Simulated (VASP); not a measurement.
MgO2: single point with PBEsol

Crystal: MgO2.

```
Mg O
1.0
     1.54474    0.89186    3.41645
    -1.54474    0.89186    3.41645
     0.00000   -1.78372    3.41645
Mg O
1 2
Cartesian
  0.0000 0.0000 0.0000
  0.0000 0.0000 4.3986
  0.0000 0.0000 5.8507
```

```json
{"Program": "VASP 6.6.1", "Task": "single point", "Functional": "PBEsol", "Potentials or basis": "VASP PAW PBE potentials, release 64 (Mg_sv, O)", "Cutoff": "600 eV", "k mesh": "12 × 12 × 12", "Occupations": "gaussian, width 0.02 eV", "Spin": "no spin polarisation", "Dipole correction": "no", "Further INCAR settings": "ALGO = Normal; EDIFF = 1e-06; NBANDS = 18"}
```

```yaml
Pressure: 9.2 GPa
Largest_force: 0.160 eV/Å
Band_gap_on_the_k_mesh: 2.65 eV
```

Forces on the atoms (eV/Å):
```
Mg   0.000  0.000  0.000
O    0.000  0.000 -0.160
O    0.000  0.000  0.160
```

Stress tensor (GPa, compression positive):
```
 8.74  0.00  0.00
 0.00  8.74  0.00
 0.00  0.00 10.20
```

Levels at points of the mesh, in eV from the valence-band top:
| k point | band 9 | band 10 | band 11 | band 12 | band 13 | band 14 |
| --- | --- | --- | --- | --- | --- | --- |
| (0.00, 0.00, 0.00) | -3.65 | -0.93 | -0.93 | 4.96 | 5.21 | 12.70 |
| (0.50, 0.00, 0.00) | -4.08 | -1.39 | -1.33 | 4.49 | 8.91 | 11.11 |
| (0.50, 0.50, 0.00) | -4.75 | -2.41 | -0.21 | 3.86 | 7.94 | 11.65 |
| (0.50, 0.50, 0.50) | -4.23 | 0.00 | 0.00 | 2.65 | 5.03 | 10.25 |

It took 87 s on 1 thread of Intel(R) Xeon(R) Platinum 8375C CPU @ 2.90GHz (Ice Lake), with other jobs on the host, peak memory 0.25 GiB.

Caveat: the cutoff is under 1.25 times the usual one of these potentials, so pressure, stress and relaxed cells hold a basis-set (Pulay) error; the cell stands under pressure; the PAW data sets were made with another functional, which shifts forces and pressure a little. A k mesh can miss the band edges.

A second look at the settings:

There is a fault in the input of the VASP run above. ENCUT = 600 eV leaves little margin over the default cutoff (ENMAX) of the Mg_sv potential. An incomplete basis shows most in the stress, where it acts as a false pressure (Pulay stress), and so also in a relaxed cell. The usual choice for stresses is about 1.3 times the largest ENMAX.

So the calculation was run again with this line in the INCAR, and nothing else changed:

```
ENCUT = 650
```

|  | first run | second run |
| --- | --- | --- |
| pressure (GPa) | 9.23 | 8.91 |
| gap on the k mesh (eV) | 2.65 | 2.65 |
| largest force on an atom (eV/Å) | 0.160 | 0.149 |

With the change the pressure falls by 0.32 GPa. As far as this setting goes, the second run's values are the better ones. The other settings and the input cell are as before, and weren't tested.

Both runs used VASP 6.6.1, the later one in a build with local bug fixes that don't change this comparison. The second took 95 s on one core of an Intel Xeon 6975P-C, on a shared host.

The run was started with:

```sh
cat potpaw_PBE.64/Mg_sv/POTCAR potpaw_PBE.64/O/POTCAR > POTCAR
mpirun -np 1 vasp_std > vasp.out
```
